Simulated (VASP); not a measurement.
**GW on MgO (Periclase)**

Wanted: how far GW moves the Kohn-Sham levels of MgO (Periclase). The cell is of the rock-salt type, one of the forms listed for this formula. The start is a cell from a database of measured crystal structures.

Main program and level: VASP 6.6.1; PBE; plane waves and PAW (Mg_GW, O_GW), in the first sound run; inputs show where later runs differ.

Most raw output is cut from this account.

The database entry behind the starting cell differs from later determinations by our own check (about 0.1 % long), so it need not match the best structure at ambient conditions.

**1. Starting point**

It takes space group Fm-3m (No. 225, cubic). The conventional cell has a = 4.217 Å, b = 4.217 Å, c = 4.217 Å, α = 90.00°, β = 90.00°, γ = 90.00°. Nearest to Mg lie 6 O at 2.11 Å. O has 6 Mg at 2.11 Å nearest. Farther neighbours and most contacts between anions are not listed.

Coordinates:

```xyz
2
Lattice="0.0000 2.1085 2.1085 2.1085 0.0000 2.1085 2.1085 2.1085 0.0000" Properties=species:S:1:pos:R:3 pbc="T T T"
Mg    0.0000    0.0000    0.0000
O     2.1085    2.1085    2.1085
```

**2. Ground state**

The orbitals come from a self-consistent PBE run with a tight EDIFF and a narrow smearing. KPOINTS_OPT adds the bands along a path, which shows whether the mesh holds the band edges.

The input, INCAR:

```
SYSTEM = MgO
PREC = Accurate
ENCUT = 440
EDIFF = 1E-08
NELM = 100
ISMEAR = 0
SIGMA = 0.01
LREAL = .FALSE.
ALGO = Normal
GGA = PE
NBANDS = 10
LORBIT = 11
LWAVE = .TRUE.
LCHARG = .FALSE.
KPAR = 8
```

The input, POSCAR:

```
MgO
1.0
    0.0000000000      2.1085000000      2.1085000000
    2.1085000000      0.0000000000      2.1085000000
    2.1085000000      2.1085000000      0.0000000000
Mg O
1 1
Direct
    0.0000000000      0.0000000000      0.0000000000
    0.5000000000      0.5000000000      0.5000000000
```

The input, KPOINTS:

```
Automatic mesh
0
Gamma
6 6 6
0 0 0
```

The input, KPOINTS_OPT:

```
Line mode
12
Line-mode
Reciprocal
  0.00000000   0.00000000   0.00000000 GAMMA
  0.50000000   0.00000000   0.50000000 X

  0.50000000   0.00000000   0.50000000 X
  0.50000000   0.25000000   0.75000000 W

  0.50000000   0.25000000   0.75000000 W
  0.37500000   0.37500000   0.75000000 K

  0.37500000   0.37500000   0.75000000 K
  0.00000000   0.00000000   0.00000000 GAMMA

  0.00000000   0.00000000   0.00000000 GAMMA
  0.50000000   0.50000000   0.50000000 L

  0.50000000   0.50000000   0.50000000 L
  0.62500000   0.25000000   0.62500000 U

  0.62500000   0.25000000   0.62500000 U
  0.50000000   0.25000000   0.75000000 W

  0.50000000   0.25000000   0.75000000 W
  0.50000000   0.50000000   0.50000000 L

  0.50000000   0.50000000   0.50000000 L
  0.37500000   0.37500000   0.75000000 K

  0.62500000   0.25000000   0.62500000 U
  0.50000000   0.00000000   0.50000000 X
```

Potentials, in the order of the species: Mg_GW and O_GW (PBE family, release 64).

Command:

```console
> mpirun -np 8 vasp_std
```

The job ended after 1.6 s (8 MPI ranks of Intel Xeon 6975P-C (Granite Rapids), shared host; peak memory 0.94 GiB; 9.1 s of CPU time).

Numbers from this step:

* free energy (TOTEN): -11.92 eV
* Fermi energy: 3.231 eV
* pressure: -0.2740 GPa
* least gap on mesh and path: 4.691 eV
* least direct gap on mesh and path: 4.691 eV

The highest empty bands on the path are converged less tightly, to about 0.1 eV. Electronic bands along the path, in eV, zero at the valence-band top; v1 is the highest filled band, c1 the lowest empty one:

```
          point     v3     v2     v1     c1     c2
              Γ   0.00   0.00   0.00   4.69  15.79
0.55 of the way  -2.87  -0.82  -0.82   8.40  10.81
              X  -4.07  -1.34  -1.34   9.12   9.93
0.55 of the way  -3.71  -1.98  -1.59  10.14  10.95
              W  -2.94  -2.94  -1.76  11.63  11.63
0.45 of the way  -3.31  -2.69  -1.49  10.74  11.89
              K  -3.48  -2.70  -1.14  10.08  11.73
0.45 of the way  -3.14  -1.39  -0.46   8.51  11.86
              Γ   0.00   0.00   0.00   4.69  15.79
0.55 of the way  -2.95  -0.38  -0.38   7.26  12.42
              L  -4.60  -0.65  -0.65   7.88  12.56
0.45 of the way  -4.21  -1.57  -0.81   9.06  12.31
              U  -3.48  -2.70  -1.14  10.08  11.73
0.45 of the way  -3.36  -2.69  -1.40  10.56  11.84
              W  -2.94  -2.94  -1.76  11.63  11.63
0.45 of the way  -3.88  -2.08  -1.05   9.89  12.10
              L  -4.60  -0.65  -0.65   7.88  12.56
0.45 of the way  -4.21  -1.57  -0.81   9.06  12.31
              K  -3.48  -2.70  -1.14  10.08  11.73
      jump to U  -3.48  -2.70  -1.14  10.08  11.73
0.45 of the way  -3.89  -1.87  -1.28   9.56  10.55
              X  -4.07  -1.34  -1.34   9.12   9.93
```

Of the projections kept (Mg, O), the largest for each band there; the rest of the weight can lie on other orbitals:

| point | v3 | v2 | v1 | c1 | c2 |
| --- | --- | --- | --- | --- | --- |
| Γ | O 0.98 | O 0.98 | O 0.98 | O 0.54 | Mg 1.00 |
| X | O 0.84 | O 0.93 | O 0.93 | Mg 1.00 | Mg 0.89 |
| W | O 0.87 | O 0.87 | O 0.89 | O 0.68 | O 0.68 |
| K | O 0.86 | O 0.86 | O 0.94 | Mg 0.68 | Mg 0.67 |
| Γ | O 0.98 | O 0.98 | O 0.98 | O 0.54 | Mg 1.00 |
| L | O 0.79 | O 0.96 | O 0.96 | Mg 0.60 | O 0.72 |

The cell has a gap of 4.69 eV on mesh and path.

**3. Empty bands, functional PBE**

ALGO = Exact makes the empty bands from the converged ground state in one step. LOPTICS writes the k-derivatives of the orbitals (WAVEDER), which give the long-wavelength limit of the screening.

The input, INCAR:

```
SYSTEM = MgO
PREC = Accurate
ENCUT = 440
ISMEAR = 0
SIGMA = 0.01
LREAL = .FALSE.
GGA = PE
NBANDS = 128
ALGO = Exact
NELM = 1
LWAVE = .TRUE.
LCHARG = .FALSE.
LOPTICS = .TRUE.
NEDOS = 1000
CSHIFT = 0.1
```

POSCAR is that of step 2.

KPOINTS is that of step 2.

Command:

```console
> mpirun -np 8 vasp_std
```

The job ended after 1.4 s (8 MPI ranks; peak memory 0.86 GiB; 7.5 s of CPU time).

The gap is read at the computed k points alone, so it is an upper bound if they miss the band edges.

A gap read on the k-mesh alone can miss the band edges.

This step gave:

```yaml
gap_on_the_k_mesh: 4.691 eV
least_direct_gap_on_the_k_mesh: 4.691 eV
```

WAVECAR now holds 128 bands for 8 electrons. Its independent-particle dielectric tensor has xx, yy, zz = 3.2, 3.2, 3.2 on this mesh, which isn't tested for convergence in mesh or bands and lacks local fields.

**4. evGW0**

This step: evGW0 on PBE; plane waves and PAW (Mg_GW, O_GW) (VASP 6.6.1).

The lowest NBANDSGW levels in G are updated for four passes while W stays fixed, so the result depends less on the starting levels.

The input, INCAR:

```
SYSTEM = MgO
PREC = Accurate
ENCUT = 440
ISMEAR = 0
SIGMA = 0.01
LREAL = .FALSE.
GGA = PE
NBANDS = 128
ALGO = EVGW0
NELMGW = 4
ENCUTGW = 200
NOMEGA = 48
PRECFOCK = Fast
NBANDSGW = 16
LWAVE = .FALSE.
LCHARG = .FALSE.
```

POSCAR is that of step 3.

KPOINTS is that of step 3.

Command:

```console
> mpirun -np 8 vasp_std
```

The job ended after 74 s (8 MPI ranks; peak memory 1.4 GiB).

Numbers from this step:

| Quantity | Value |
| --- | --- |
| quasiparticle gap on the mesh | 7.805 eV |
| smallest direct quasiparticle gap on the mesh | 7.805 eV |
| gap of the starting orbitals on the mesh | 4.691 eV |

QP gap by iteration, by row:

| iteration | gap (eV) | direct gap (eV) |
| --- | --- | --- |
| 1 | 7.323 | 7.323 |
| 2 | 7.729 | 7.729 |
| 3 | 7.793 | 7.793 |
| 4 | 7.805 | 7.805 |

GW takes the gap from 4.691 to 7.805 eV. The last pass still moved it by +11 meV. The value holds for 128 bands, ENCUTGW = 200 eV and this mesh, and isn't shown to be converged in them.

**5. QPGW0**

This step: QPGW0 on PBE; plane waves and PAW (Mg_GW, O_GW) (VASP 6.6.1).

Here the orbitals are updated too, by diagonalising a Hermitian self-energy in the bands up to NBANDSGW.

Changes to INCAR since step 4:

```diff
@@ -8,3 +8,3 @@
 NBANDS = 128
-ALGO = EVGW0
+ALGO = QPGW0
 NELMGW = 4
@@ -13,3 +13,3 @@
 PRECFOCK = Fast
-NBANDSGW = 16
+NBANDSGW = 24
 LWAVE = .FALSE.
```

POSCAR is that of step 4.

KPOINTS is that of step 4.

Command:

```console
> mpirun -np 8 vasp_std
```

Elapsed: 4.4 min, on 8 MPI ranks; peak memory 2.3 GiB.

Numbers from this step:

```yaml
quasiparticle_gap_on_the_mesh: 8.379 eV
smallest_direct_quasiparticle_gap_on_the_mesh: 8.379 eV
```

QP gap by iteration, by row:

```csv
iteration,gap (eV),direct gap (eV)
1,7.358,7.358
2,7.99,7.99
3,8.269,8.269
4,8.379,8.379
```

GW takes the gap from 4.691 to 8.379 eV. That is +575 meV against evGW0 on PBE. The last pass still moved it by +110 meV. The value holds for 128 bands, ENCUTGW = 200 eV and this mesh, and isn't shown to be converged in them.

**6. Orbitals for another starting point**

This step: PBE; plane waves and PAW (Mg_GW, O_GW) (VASP 6.6.1).

A hybrid converges faster from good orbitals, so a cheap PBE run writes WAVECAR first.

The input, INCAR:

```
SYSTEM = MgO
PREC = Accurate
ENCUT = 440
EDIFF = 1E-05
NELM = 100
ISMEAR = 0
SIGMA = 0.01
LREAL = .FALSE.
ALGO = Normal
GGA = PE
NBANDS = 10
LORBIT = 11
LWAVE = .TRUE.
LCHARG = .FALSE.
KPAR = 8
```

POSCAR is that of step 5.

KPOINTS is that of step 5.

Command:

```console
> mpirun -np 8 vasp_std
```

It took 1 s on 8 MPI ranks; peak memory 0.91 GiB; 4 s of CPU time.

This step gave:

- Fermi energy: 3.284 eV
- pressure: -0.3456 GPa
- gap on the k-mesh: 4.690 eV
- least direct gap on the k-mesh: 4.690 eV

The run ends at a pressure of -0.35 GPa.

**7. Another starting point**

This step: HSE06; plane waves and PAW (Mg_GW, O_GW) (VASP 6.6.1).

To see how much the result owes to its start, the ground state is made again with HSE06. EDIFF is tight for accurate orbitals, and a narrow smearing avoids fractional occupations.

The input, INCAR:

```
SYSTEM = MgO
PREC = Accurate
ENCUT = 440
EDIFF = 1E-08
NELM = 100
ISMEAR = 0
SIGMA = 0.01
LREAL = .FALSE.
ALGO = Normal
LHFCALC = .TRUE.
AEXX = 0.25
GGA = PE
HFSCREEN = 0.2
LASPH = .TRUE.
NBANDS = 10
PRECFOCK = Fast
LORBIT = 11
LWAVE = .TRUE.
LCHARG = .FALSE.
KPAR = 8
```

POSCAR is that of step 6.

KPOINTS is that of step 6.

The WAVECAR or CHGCAR of an earlier step is read.

Command:

```console
> mpirun -np 8 vasp_std
```

The job ended after 11 s (8 MPI ranks; peak memory 1.6 GiB; 84 s of CPU time).

The PAW data sets were made with PBE, which is usual practice but a small mismatch for other functionals.

Numbers from this step:

```yaml
free_energy_toten: -14.25 eV
fermi_energy: 1.961 eV
gap_on_the_k_mesh: 6.430 eV
least_direct_gap_on_the_k_mesh: 6.430 eV
```

**8. Empty bands, functional HSE06**

The input, INCAR:

```
SYSTEM = MgO
PREC = Accurate
ENCUT = 440
ISMEAR = 0
SIGMA = 0.01
LREAL = .FALSE.
LHFCALC = .TRUE.
AEXX = 0.25
GGA = PE
HFSCREEN = 0.2
LASPH = .TRUE.
NBANDS = 128
PRECFOCK = Fast
ALGO = Exact
NELM = 1
LWAVE = .TRUE.
LCHARG = .FALSE.
LOPTICS = .TRUE.
NEDOS = 1000
CSHIFT = 0.1
```

POSCAR is that of step 7.

KPOINTS is that of step 7.

The run starts from files that an earlier step left in the folder.

Command:

```console
> mpirun -np 8 vasp_std
```

Elapsed: 53 s, on 8 MPI ranks; peak memory 1.8 GiB.

**9. G0W0**

This step: G0W0 on HSE06; plane waves and PAW (Mg_GW, O_GW) (VASP 6.6.1).

G0W0 keeps orbitals and screening fixed and shifts each of the lowest NBANDSGW levels once.

The input, INCAR:

```
SYSTEM = MgO
PREC = Accurate
ENCUT = 440
ISMEAR = 0
SIGMA = 0.01
LREAL = .FALSE.
LHFCALC = .TRUE.
AEXX = 0.25
GGA = PE
HFSCREEN = 0.2
LASPH = .TRUE.
NBANDS = 128
PRECFOCK = Fast
ALGO = EVGW0
NELMGW = 1
ENCUTGW = 200
NOMEGA = 48
NBANDSGW = 16
LWAVE = .FALSE.
LCHARG = .FALSE.
```

POSCAR is that of step 8.

KPOINTS is that of step 8.

The run starts from files that an earlier step left in the folder.

Command:

```console
> mpirun -np 8 vasp_std
```

Wall time 22 s (8 MPI ranks); peak memory 2.2 GiB; 2.8 min of CPU time.

Numbers from this step:

```yaml
quasiparticle_gap_on_the_mesh: 8.164 eV
smallest_direct_quasiparticle_gap_on_the_mesh: 8.164 eV
gap_of_the_starting_orbitals_on_the_mesh: 6.430 eV
```

GW takes the gap from 6.430 to 8.164 eV. That is +841 meV against the one-shot pass on PBE. The value holds for 128 bands, ENCUTGW = 200 eV and this mesh, and isn't shown to be converged in them.

**10. Summary**

This step: GW series: evGW0 on PBE, QPGW0 on PBE, G0W0 on HSE06; plane waves and PAW (VASP 6.6.1).

Derived from the runs above.

Cost is wall time times ranks on a shared host, with the step that makes the empty bands. GW runs:

```csv
level,bands,ENCUTGW (eV),NOMEGA,k mesh,starting gap (eV),quasiparticle gap (eV),direct gap (eV),cost (core minutes)
evGW0 on PBE,128,200,48,6x6x6,4.691,7.805,7.805,10.05
QPGW0 on PBE,128,200,48,6x6x6,4.691,8.379,8.379,35.12
G0W0 on HSE06,128,200,48,6x6x6,6.43,8.164,8.164,10
```

**11. Results**

```
evGW0 on PBE, 128 bands, ENCUTGW 200 eV, NOMEGA 48, mesh 6×6×6  : 4.691 → 7.805 eV
QPGW0 on PBE, 128 bands, ENCUTGW 200 eV, NOMEGA 48, mesh 6×6×6  : 4.691 → 8.379 eV
G0W0 on HSE06, 128 bands, ENCUTGW 200 eV, NOMEGA 48, mesh 6×6×6 : 6.430 → 8.164 eV
```

What this shows: evGW0 gives a quasiparticle gap of 7.805 eV on the mesh, 3.11 eV over the PBE gap on the same mesh. On mesh and path the starting valence top lies at Γ and the conduction bottom at Γ, so the starting gap is direct. Both points lie on the GW mesh. Over the final values of the levels run here the gap spans 7.80 to 8.38 eV. In evGW0 the first pass, which is the one-shot result, gives 7.323 eV and pass 4 gives 7.805 eV; the last pass changed the gap by +11 meV, so more passes would move it further. In QPGW0 the first pass gives 7.358 eV and pass 4 gives 8.379 eV; the last pass changed the gap by +110 meV, so more passes would move it further. One-shot gaps: 7.323 eV from PBE and 8.164 eV from HSE06. The starting gaps span 1.74 eV and the one-shot gaps 0.84 eV. Bands, response cutoff and mesh weren't tested for convergence. Not tabulated here, as repeats of values shown or as unfit to read for their mesh, reference level or band range: eps2 curves (empty bands); eps1 curves and static values (empty bands); gaps (empty bands).

**Rerun on a finer frequency grid**

The frequency grid of the run of step 4 drew no warning, which doesn't mean that it is fine enough. NOMEGA = 48 has to cover frequencies up to 236 eV, and near 10 eV its points are 0.66 eV apart. A coarse grid also brings a wide broadening, because the default CSHIFT goes as OMEGAMAX/NOMEGA, and that shifts the quasiparticle levels.

The rerun takes more frequencies, sets the end of the grid's dense part (OMEGAMAX), and fixes CSHIFT so that grid and broadening can be tested one at a time. After a fresh ground state and empty bands, the GW step runs with these changes:

```diff
-NOMEGA = 48
+NOMEGA = 384
+MAXMEM = 1400
+OMEGAMAX = 30
+CSHIFT = 0.2
```

MAXMEM only caps each rank's memory. Started by `mpirun -np 8 vasp_std`, it gives these band edges in OUTCAR:

```text
 k-point   1 :       0.0000    0.0000    0.0000
  band No. old QP-enery  QP-energies   sigma(KS)   T+V_ion+V_H  V^pw_x(r,r')   Z            occupation Imag(sigma)
    ...
      4       1.4132       1.4028     -21.4781      22.8780     -25.2098       0.7873       2.0000       0.0073
      5       9.1763       9.1767     -10.8322      20.0089      -7.4288       0.8462       0.0000      -0.0387
```

All runs of the test:

| run | NOMEGA | OMEGAMAX (eV) | CSHIFT (eV) | spacing near 10 eV (eV) | gap (eV) | wall time |
| --- | --- | --- | --- | --- | --- | --- |
| first run | 48 | default | default | 0.66 | 7.805 | 74 s |
| the same again | 48 | default | default | 0.66 | 7.805 | 4.3 min |
| test | 192 | 30 | 0.4 | 0.30 | 7.787 | 5 min |
| test | 192 | 30 | 0.2 | 0.30 | 7.775 | 5 min |
| rerun | 384 | 30 | 0.2 | 0.15 | 7.774 | 6.1 min |

Doubling the grid from 192 to 384 points moves the gap by 2 meV. Halving the broadening from 0.4 to 0.2 eV moves it by 12 meV. That leaves about 0.02 eV of doubt from the frequency integration. Differences are taken before rounding. The first run was on 8 MPI ranks of Intel Xeon 6975P-C (Granite Rapids), shared host. The new runs used another build of VASP 6.6.1, on 8 MPI ranks of AMD EPYC (Zen 3) in a virtual machine, shared host.

Each of these GW runs was repeated in this way:

| run | first gap (eV) | rerun (eV) | change (eV) | NOMEGA | last doubling (eV) | wall time, on various hosts |
| --- | --- | --- | --- | --- | --- | --- |
| evGW0 on PBE (step 4) | 7.805 | 7.774 | -0.031 | 48 → 384 | -0.002 | 74 s (8 ranks) → 6.1 min (8 ranks) |
| QPGW0 on PBE (step 5) | 8.379 | 8.421 | +0.041 | 48 → 768 | +0.005 | 4.4 min (8 ranks) → 16 min (8 ranks) |
| G0W0 on HSE06 (step 9) | 8.164 | 8.144 | -0.020 | 48 → 384 | -0.004 | 22 s (8 ranks) → 69 s (8 ranks) |

The gaps move by -0.031 to +0.041 eV. The reruns' values replace the first ones, but for the doubts below. Anything else that rests on VASP's first quasiparticle levels still carries the first grid's error. Convergence in the bands, the response cutoff and the k mesh is a separate matter, which this test doesn't settle.

- QPGW0 on PBE (step 5). Iterated levels are sensitive to grid and broadening: over the finer runs of its series the gap ranges from 8.38 to 8.43 eV, so the rerun's is at least that uncertain. The last of its 4 passes still moves the gap by 0.14 eV, so it hasn't reached self-consistency.

[Lines on the potential files, build, host, timing and source positions are cut from VASP's logs without a mark.]

[Logs are printed without paths, hosts, clocks, repeated set-up lines and the standing remarks that a program may print on its own settings, such as how far it seeks lower states.]

[Hosts, paths, dates, database ids (printed as entryN), source tags and the programs' standing remarks are cut or masked in the printed files.]

[Pressures printed for these runs are not shown converged in the cutoff: they can be off by several GPa and have the wrong sign.]
